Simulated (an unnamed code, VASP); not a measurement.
## ZrS2 in two plane-wave programs

One calculation is typed for both programs; each brings its own data sets and cutoff. How far apart do they land? The cell is taken from a series of runs on this material, whose earlier steps may have relaxed, scaled, displaced or heated it; both programs get it as it stands.

Main program and level: unnamed code; plane waves, with VASP 6.6.1 beside it; zone-centre phonons at LDA.

## Step 1: Starting point

Symmetry: P-3m1, No. 164, trigonal system. The conventional cell has a = 3.597 Å, b = 3.597 Å, c = 5.638 Å, α = 90.00°, β = 90.00°, γ = 120.00°. Nearest to Zr lie 6 S at 2.53 Å. Nearest to S lie 3 Zr at 2.53 Å. Farther neighbours and most contacts between anions are not listed.

Structure file:

```xyz
3
Lattice="3.5966 0.0000 0.0000 -1.7983 3.1148 0.0000 0.0000 0.0000 5.6381" Properties=species:S:1:pos:R:3 pbc="T T T"
Zr    0.0000    0.0000    0.0000
S     1.7983    1.0383    4.1858
S     0.0000    2.0765    1.4523
```

## Step 2: VASP: zone-centre phonons, LDA

Second derivatives magnify differences that forces hide, and they need a tight electronic threshold.

Lines of VASP's logs that name or quote its potential files are left out.

Input file INCAR:

```
SYSTEM = ZrS2
PREC = Accurate
ENCUT = 400
EDIFF = 1E-08
NELM = 100
ISMEAR = 0
SIGMA = 0.01
LREAL = .FALSE.
ALGO = Normal
GGA = PW92
NBANDS = 18
LASPH = .TRUE.
LORBIT = 11
LWAVE = .FALSE.
LCHARG = .FALSE.
KPAR = 2
ISIF = 2
IBRION = 8
LEPSILON = .TRUE.
```

Input file POSCAR:

```
ZrS2
1.0
    3.5966048044      0.0000000000      0.0000000000
   -1.7983024022      3.1147511279      0.0000000000
    0.0000000000      0.0000000000      5.6381055781
Zr S
1 2
Direct
    0.0000000000      0.0000000000      0.0000000000
    0.6666666700      0.3333333300      0.7424126878
    0.3333333300      0.6666666700      0.2575873122
```

Input file KPOINTS:

```
Automatic mesh
0
Gamma
7 7 4
0 0 0
```

Potentials, in the order of the species: Zr_sv and S (LDA family, release 64).

Command:

```sh
> mpirun -np 2 vasp_std
```

Numbers of over 12 decimals in the logs are rounded to 6 here.

What it wrote:

```text
[banner, memory and clock lines left out]
running    2 mpi-ranks, on    1 nodes
 distrk:  each k-point on    1 cores,    2 groups
 distr:  one band on    1 cores,    1 groups

 POSCAR found type information on POSCAR ZrS
 POSCAR found :  2 types and       3 ions
|                                                                             |
|               ----> ADVICE to this user running VASP <----                  |
|                                                                             |
|     You enforced a specific xc type in the INCAR file but a different       |
|     [... a line on the potential file left out ...]
|     I HOPE YOU KNOW WHAT YOU ARE DOING!                                     |
|                                                                             |

 LDA part: xc-table for (Slater(with rela. corr.)+PW92), standard interpolation
 POSCAR, INCAR and KPOINTS ok, starting setup
 FFT: planning ... GRIDC
 FFT: planning ... GRID_SOFT
 FFT: planning ... GRID
 WAVECAR not read
 entering main loop
       N       E                     dE             d eps       ncg     rms          rms(c)
DAV:   1     0.139658389379E+03    0.13966E+03   -0.10657E+04  1008   0.102E+03
DAV:   2    -0.174658574257E+02   -0.15712E+03   -0.15416E+03  1306   0.266E+02
DAV:   3    -0.251798288534E+02   -0.77140E+01   -0.76889E+01  1700   0.539E+01
DAV:   4    -0.253226685300E+02   -0.14284E+00   -0.14273E+00  1400   0.673E+00
DAV:   5    -0.253260255330E+02   -0.33570E-02   -0.33566E-02  1544   0.865E-01    0.176E+01
DAV:   6    -0.234812326798E+02    0.18448E+01   -0.61480E+00  1170   0.140E+01    0.841E+00
DAV:   7    -0.233914406824E+02    0.89792E-01   -0.57859E-01  1412   0.422E+00    0.387E+00
DAV:   8    -0.233856457734E+02    0.57949E-02   -0.85019E-02  1322   0.168E+00    0.721E-01
DAV:   9    -0.233839719068E+02    0.16739E-02   -0.10216E-02  1144   0.694E-01    0.449E-01
DAV:  10    -0.233840497077E+02   -0.77801E-04   -0.18277E-03  1336   0.317E-01    0.310E-01
DAV:  11    -0.233839882514E+02    0.61456E-04   -0.13151E-04  1270   0.916E-02    0.593E-02
DAV:  12    -0.233839886847E+02   -0.43335E-06   -0.28807E-05  1252   0.346E-02    0.272E-02
DAV:  13    -0.233839874516E+02    0.12331E-05   -0.66975E-06  1136   0.149E-02    0.794E-03
DAV:  14    -0.233839874358E+02    0.15766E-07   -0.26939E-07  1500   0.292E-03    0.253E-03
DAV:  15    -0.233839874246E+02    0.11189E-07   -0.23548E-08  1014   0.930E-04    0.783E-04
DAV:  16    -0.233839874249E+02   -0.27808E-09   -0.76982E-09   682   0.508E-04
   1 F= -.23383987E+02 E0= -.23383987E+02  d E =-.579759E-20
 Linear response reoptimize wavefunctions to high precision
DAV:   1    -0.233839874249E+02   -0.26603E-10   -0.10210E-09   764   0.214E-04
DAV:   2    -0.233839874249E+02   -0.68212E-11   -0.15796E-10   622   0.783E-05
 Linear response G [H, r] |phi>, progress :
  Direction:   1
       N       E                     dE             d eps       ncg     rms
RMM:   1    -0.931399669623E+02   -0.93140E+02    0.69330E+02  2144   0.164E+02
RMM:   2    -0.899587960491E+02    0.31812E+01   -0.33928E+01  1933   0.314E+01
RMM:   3    -0.917533977738E+02   -0.17946E+01   -0.10881E+01  2396   0.112E+01
RMM:   4    -0.921192622856E+02   -0.36586E+00   -0.31968E+00  2484   0.535E+00
RMM:   5    -0.921942719067E+02   -0.75010E-01   -0.64483E-01  2509   0.228E+00
RMM:   6    -0.922094878413E+02   -0.15216E-01   -0.12493E-01  2541   0.971E-01
RMM:   7    -0.922129978656E+02   -0.35100E-02   -0.29939E-02  2554   0.381E-01
RMM:   8    -0.922128346305E+02    0.16324E-03   -0.14724E-02  2591   0.168E-01
RMM:   9    -0.922130373836E+02   -0.20275E-03   -0.17438E-02  2590   0.772E-02
RMM:  10    -0.922130276041E+02    0.97794E-05    0.23588E-02  2611   0.385E-02
RMM:  11    -0.922130578160E+02   -0.30212E-04    0.49060E-03  2600   0.206E-02
RMM:  12    -0.922130502300E+02    0.75860E-05   -0.30501E-03  2527   0.123E-02
RMM:  13    -0.922130541416E+02   -0.39116E-05    0.50935E-03  2493   0.845E-03
RMM:  14    -0.922130515051E+02    0.26365E-05    0.10893E-04  2422   0.648E-03
RMM:  15    -0.922130533057E+02   -0.18006E-05    0.19730E-04  2378   0.554E-03
RMM:  16    -0.922130511863E+02    0.21194E-05   -0.35243E-04  2278   0.506E-03
RMM:  17    -0.922130517295E+02   -0.54322E-06   -0.64169E-05  2199   0.483E-03
RMM:  18    -0.922130503026E+02    0.14269E-05   -0.13077E-04  2096   0.471E-03
RMM:  19    -0.922130525644E+02   -0.22618E-05    0.81277E-06  2002   0.466E-03
 Linear response G [H, r] |phi>, progress :
  Direction:   2
       N       E                     dE             d eps       ncg     rms
RMM:   1    -0.903934633423E+02   -0.90393E+02    0.73261E+02  2182   0.165E+02
RMM:   2    -0.930669681113E+02   -0.26735E+01   -0.38923E+01  1973   0.321E+01
RMM:   3    -0.947636324938E+02   -0.16967E+01   -0.11561E+01  2417   0.114E+01
[...]
RMM:  18    -0.259249566057E+01    0.10365E-06   -0.29533E-06  3651   0.374E-04    0.308E-06
 change of polarisation eV/A/(eV/A) component  2 :    -1.148     5.005     0.000
 dielectric tensor                  component  2 :    -3.290    15.339     0.000
 Linear response to external field, progress :
  Direction:   3
       N       E                     dE             d eps       ncg     rms          rms(c)
RMM:   1    -0.154391975244E+01   -0.15439E+01   -0.88375E+00  2322   0.547E+00
[...]
RMM:  11    -0.657935996539E+00   -0.20054E-06   -0.56625E-06  5758   0.403E-03    0.263E-04
RMM:  12    -0.657935503728E+00    0.49281E-06   -0.49314E-06  5576   0.316E-03    0.292E-04
RMM:  13    -0.657935455225E+00    0.48503E-07   -0.35819E-06  5635   0.260E-03    0.378E-04
RMM:  14    -0.657935141484E+00    0.31374E-06   -0.31755E-06  5419   0.220E-03    0.447E-04
RMM:  15    -0.657935145334E+00   -0.38494E-08   -0.24157E-06  5719   0.186E-03    0.479E-04
RMM:  16    -0.657935320461E+00   -0.17513E-06   -0.21078E-06  5206   0.162E-03    0.474E-04
RMM:  17    -0.657935224332E+00    0.96129E-07   -0.17943E-06  5315   0.141E-03    0.515E-04
 first order change of Fermi-energy   0.88339E-01
 force on displaced ion       1 direction 1 :  -3.600   0.000   0.000
 Born effective charge ion    1 direction 1 :   7.580   0.000   0.000
 Linear response progress:
  Degree of freedom:   2/  4
       N       E                     dE             d eps       ncg     rms          rms(c)
RMM:   1    -0.788844066310E+00   -0.78884E+00    0.31187E+00  1147   0.148E+01
RMM:   2    -0.738327593985E+00    0.50516E-01   -0.17503E-01  1618   0.254E+00    0.234E-01
RMM:   3    -0.741080469845E+00   -0.27529E-02   -0.43581E-02  1985   0.782E-01    0.117E-01
RMM:   4    -0.744284251452E+00   -0.32038E-02   -0.12149E-02  2302   0.280E-01    0.938E-02
RMM:   5    -0.744532424025E+00   -0.24817E-03   -0.19081E-04  2345   0.629E-02    0.500E-02
RMM:   6    -0.744581844485E+00   -0.49420E-04   -0.56701E-05  2230   0.340E-02    0.606E-03
RMM:   7    -0.744569822783E+00    0.12022E-04   -0.15615E-05  2462   0.142E-02    0.312E-03
RMM:   8    -0.744555019766E+00    0.14803E-04   -0.67071E-06  2586   0.877E-03    0.123E-03
RMM:   9    -0.744562515891E+00   -0.74961E-05   -0.54432E-06  2419   0.453E-03    0.255E-04
RMM:  10    -0.744560336609E+00    0.21793E-05   -0.33420E-06  2593   0.273E-03    0.182E-04
RMM:  11    -0.744559593719E+00    0.74289E-06   -0.79927E-06  2573   0.191E-03    0.797E-05
RMM:  12    -0.744558769008E+00    0.82471E-06   -0.12512E-07  2604   0.141E-03    0.589E-05
RMM:  13    -0.744558111958E+00    0.65705E-06   -0.12450E-06  2575   0.111E-03    0.334E-05
RMM:  14    -0.744557418071E+00    0.69389E-06   -0.16557E-07  2544   0.903E-04    0.292E-05
RMM:  15    -0.744557752201E+00   -0.33413E-06    0.57581E-08  2541   0.752E-04    0.387E-05
RMM:  16    -0.744557508527E+00    0.24367E-06   -0.75401E-07  2589   0.633E-04    0.343E-05
 first order change of Fermi-energy  -0.38847E+00
 force on displaced ion       1 direction 3 :   0.000   0.000 -14.759
 Born effective charge ion    1 direction 3 :  -0.000   0.000   2.298
 Linear response progress:
  Degree of freedom:   3/  4
       N       E                     dE             d eps       ncg     rms          rms(c)
RMM:   1    -0.115460796403E+00   -0.11546E+00   -0.12708E-01  9182   0.177E+00
RMM:   2    -0.102491628019E+00    0.12969E-01   -0.10491E-02  7047   0.521E-01    0.137E-01
RMM:   3    -0.102982862289E+00   -0.49123E-03   -0.11914E-03  7415   0.175E-01    0.672E-02
RMM:   4    -0.103529828486E+00   -0.54697E-03   -0.45819E-04  7462   0.935E-02    0.185E-02
RMM:   5    -0.103539244541E+00   -0.94161E-05   -0.12612E-04  8611   0.364E-02    0.130E-02
RMM:   6    -0.103542742311E+00   -0.34978E-05   -0.85082E-05  8834   0.152E-02    0.413E-03
RMM:   7    -0.103553214050E+00   -0.10472E-04   -0.19766E-05  8809   0.667E-03    0.233E-03
RMM:   8    -0.103561577376E+00   -0.83633E-05   -0.11651E-05  8899   0.346E-03    0.551E-04
RMM:   9    -0.103557860249E+00    0.37171E-05   -0.21777E-06  9090   0.163E-03    0.365E-04
RMM:  10    -0.103559183762E+00   -0.13235E-05   -0.83857E-06  9099   0.881E-04    0.119E-04
RMM:  11    -0.103559539742E+00   -0.35598E-06   -0.72447E-07  9477   0.483E-04    0.699E-05
RMM:  12    -0.103559693622E+00   -0.15388E-06   -0.18883E-06  8953   0.293E-04    0.103E-05
RMM:  13    -0.103559704564E+00   -0.10942E-07   -0.58621E-07  9450   0.200E-04    0.105E-05
RMM:  14    -0.103559748492E+00   -0.43927E-07   -0.57534E-07  9228   0.156E-04    0.454E-06
RMM:  15    -0.103559757063E+00   -0.85710E-08   -0.22502E-07  9479   0.132E-04    0.326E-06
RMM:  16    -0.103559755747E+00    0.13154E-08   -0.13521E-07  9177   0.120E-04    0.244E-06
RMM:  17    -0.103559757627E+00   -0.18795E-08   -0.70192E-08  9116   0.114E-04    0.788E-07
 first order change of Fermi-energy  -0.81958E-01
 force on displaced ion       2 direction 1 :  -4.702  -0.002  -0.002
 Born effective charge ion    2 direction 1 :  -3.939   0.000   0.000
 Linear response progress:
  Degree of freedom:   4/  4
       N       E                     dE             d eps       ncg     rms          rms(c)
RMM:   1    -0.136227737020E+00   -0.13623E+00   -0.12068E-01  2525   0.176E+00
RMM:   2    -0.121916490538E+00    0.14311E-01   -0.10441E-02  1907   0.513E-01    0.242E-01
RMM:   3    -0.122224106966E+00   -0.30762E-03   -0.12335E-03  1974   0.177E-01    0.141E-01
RMM:   4    -0.122478820487E+00   -0.25471E-03   -0.27416E-04  2127   0.706E-02    0.618E-02
RMM:   5    -0.122634392606E+00   -0.15557E-03   -0.67597E-05  2212   0.358E-02    0.136E-02
RMM:   6    -0.122607555888E+00    0.26837E-04   -0.17369E-05  2308   0.156E-02    0.639E-03
RMM:   7    -0.122597721746E+00    0.98341E-05   -0.95973E-06  2341   0.774E-03    0.251E-03
RMM:   8    -0.122601515181E+00   -0.37934E-05   -0.15382E-05  2402   0.342E-03    0.919E-04
RMM:   9    -0.122602462369E+00   -0.94719E-06   -0.37843E-06  2411   0.160E-03    0.400E-04
RMM:  10    -0.122603780502E+00   -0.13181E-05    0.64636E-06  2386   0.948E-04    0.247E-04
RMM:  11    -0.122603205805E+00    0.57470E-06   -0.62207E-07  2453   0.515E-04    0.828E-05
RMM:  12    -0.122603279226E+00   -0.73421E-07   -0.29859E-07  2453   0.291E-04    0.534E-05
RMM:  13    -0.122603311258E+00   -0.32032E-07   -0.14080E-07  2554   0.191E-04    0.217E-05
RMM:  14    -0.122603305972E+00    0.52855E-08   -0.23780E-07  2420   0.140E-04    0.796E-06
RMM:  15    -0.122603334664E+00   -0.28692E-07    0.13246E-07  2492   0.121E-04    0.273E-06
RMM:  16    -0.122603336234E+00   -0.15699E-08   -0.17610E-07  2437   0.110E-04    0.213E-06
RMM:  17    -0.122603341154E+00   -0.49196E-08   -0.21680E-09  2278   0.105E-04    0.876E-07
 first order change of Fermi-energy   0.14141E+01
 force on displaced ion       2 direction 3 :   0.000  -0.000  -9.778
 Born effective charge ion    2 direction 3 :   0.000   0.000  -1.154
 Born effective charges drift removed
 Linear response finished
```

## Correction: too coarse a k mesh for the dielectric tensor

The dielectric tensor of VASP's phonon run in step 2 comes from a 7×7×4 mesh. It converges far more slowly with the k mesh than the energy does, because the transitions with the least energy weigh most and often lie in a small part of the zone. VASP doesn't warn of that, so only denser meshes can show it.

The rerun has a denser mesh (without the modes, to save time). Changes to INCAR:

```diff
-KPAR = 2
+KPAR = 8
-IBRION = 8
```

KPOINTS:

```
Automatic mesh
0
Gamma
21 21 12
0 0 0
```

KPAR shares the k points among the ranks. The runs side by side:

| run | k mesh | ε∞ xx | Born charge zz of the first S (e) |
| --- | --- | --- | --- |
| first run | 7×7×4 | 15.339 | -1.148 |
| the same again | 7×7×4 | 15.339 | -1.148 |
| test | 11×11×6 | 13.544 | -1.124 |
| test | 14×14×8 | 13.296 | -1.123 |
| rerun | 21×21×12 | 13.222 | -1.123 |

The last step of the series changes these results by at most 0.074 in ε∞ and 0.001 e, which is about how well the rerun is converged in this setting. The first run was on 2 MPI ranks of Intel Xeon 6975P-C (Granite Rapids), shared host. The new runs used another build of VASP 6.6.1, on 8 MPI ranks of AMD EPYC (Zen 3) in a virtual machine, shared host.

ε∞ xx goes from 15.339 to 13.222 (-13.8 %). These values supersede the first ones. Other numbers and conclusions above still rest on the first settings, and may be off too.

(Part 1 of 3 ends here.)

[Lines on the potential files, build, host, timing and source positions are cut from VASP's logs without a mark.]

[Logs are printed without paths, hosts, clocks, repeated set-up lines and the standing remarks that a program may print on its own settings, such as how far it seeks lower states.]

[Hosts, paths, dates, database ids (printed as entryN), source tags and the programs' standing remarks are cut or masked in the printed files.]
